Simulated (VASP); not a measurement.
The system is Si2Bi2S.

```
Si Bi S
1.0
     3.35787    0.00000    0.00000
    -1.67894    2.90800    0.00000
     0.00000    0.00000   13.55276
Si Bi S
2 2 1
Direct
  0.00000 0.00000 0.34437
  0.00000 0.00000 0.65563
  0.00000 0.00000 0.11532
  0.00000 0.00000 0.88468
  0.00000 0.00000 0.50000
```

The cell was generated, and may not be a known phase.

- Program: VASP 6.6.1
- Task: relaxation of cell and atoms
- Functional: PBE
- Potentials or basis: VASP PAW PBE potentials, release 64 (Si, Bi_d, S)
- Cutoff: 600 eV
- k mesh: 12 × 12 × 4
- Occupations: gaussian, width 0.1 eV
- Spin: no spin polarisation

At the start: pressure 0.3 GPa; volume 26.47 Å³/atom.

Problem. Where does the relaxation end?

Solution. Over 24 steps the energy falls by 9.1 meV/atom and the volume is 27.24 Å³/atom (+2.9 %); space group P6/mmm (No. 191, to 0.1 Å) before and after.

Step by step:
```
step  energy change (eV)  largest force (eV/Å)  pressure (GPa)  volume (Å³)
   1              0.0000                0.1883            0.31       132.34
   2             -0.0131                0.4014           -0.40       133.30
   3             -0.0140                0.4360           -0.57       133.56
   4             -0.0230                0.3508           -0.40       133.30
   5             -0.0315                0.1754           -0.02       132.79
   6             -0.0317                0.1439            0.03       132.70
   7             -0.0350                0.0945            0.33       132.75
   8             -0.0352                0.0898            0.39       132.77
   9             -0.0373                0.0958            0.24       133.54
  10             -0.0391                0.1047           -0.11       135.25
  11             -0.0413                0.0916           -0.22       135.70
  12             -0.0424                0.1795           -0.43       136.46
  13             -0.0433                0.1607           -0.38       136.47
  14             -0.0448                0.1144           -0.21       136.48
  15             -0.0441                0.1039            0.15       136.51
  16             -0.0451                0.0817           -0.09       136.49
  17             -0.0454                0.0597           -0.06       136.42
  18             -0.0456                0.0221            0.02       136.25
  19             -0.0456                0.0243            0.03       136.26
  20             -0.0456                0.0141            0.01       136.26
  21             -0.0457                0.0126           -0.01       136.25
  22             -0.0457                0.0126           -0.01       136.25
  23             -0.0457                0.0104            0.00       136.23
  24             -0.0457                0.0065            0.01       136.19
```

Final structure:
```
CELL_PARAMETERS angstrom
3.34579 0.00000 0.00000
-1.67290 2.89754 0.00000
0.00000 0.00000 14.04841
ATOMIC_POSITIONS crystal
Si 0.00000 0.00000 0.35063
Si 0.00000 0.00000 0.64937
Bi 0.00000 0.00000 0.11189
Bi 0.00000 0.00000 0.88811
S 0.00000 0.00000 0.50000
```

Caveat: the highest band isn't always empty, so the run may have too few bands.

Timing: the PBE cell relaxation behind this (5 atoms in its input) took 79 min (wall time) on one MPI rank of Intel Xeon 8259CL. The command was `mpirun -np 1 vasp_std > vasp.out`. The host was shared, so the time is rough.

A second look at the settings:

The output of the VASP run above holds a warning:

```
Your highest band is occupied at some k-points! Unless you are
performing a calculation for an insulator or semiconductor, without
unoccupied bands, you have included TOO FEW BANDS!! Please increase
the parameter NBANDS in file INCAR to ensure that the highest band
is unoccupied at all k-points. It is always recommended to include
a few unoccupied bands to accelerate the convergence of
molecular-dynamics runs (even for insulators or semiconductors),
since the presence of unoccupied bands improves wavefunction
prediction and helps to suppress 'band-crossings'.
```

With 26 bands the highest one wasn't always empty. A run without an empty band can't tell whether further states should be occupied, and if they should, its results are off.

So the calculation was run again with this line in the INCAR, all else as before:

```
NBANDS = 37
```

The warning no longer appears.

|  | first run | second run |
| --- | --- | --- |
| relaxed volume per atom (Å³) | 27.24 | 27.26 |
| relaxed length of the first cell vector (Å) | 3.346 | 3.347 |
| relaxed length of the third cell vector (Å) | 14.048 | 14.052 |

Here the values hardly move, which could only be known by checking.

Both runs used VASP 6.6.1, the later one in a build with local bug fixes. The second took 63 min on one core of an Intel Xeon Platinum 8259CL, on a shared host.
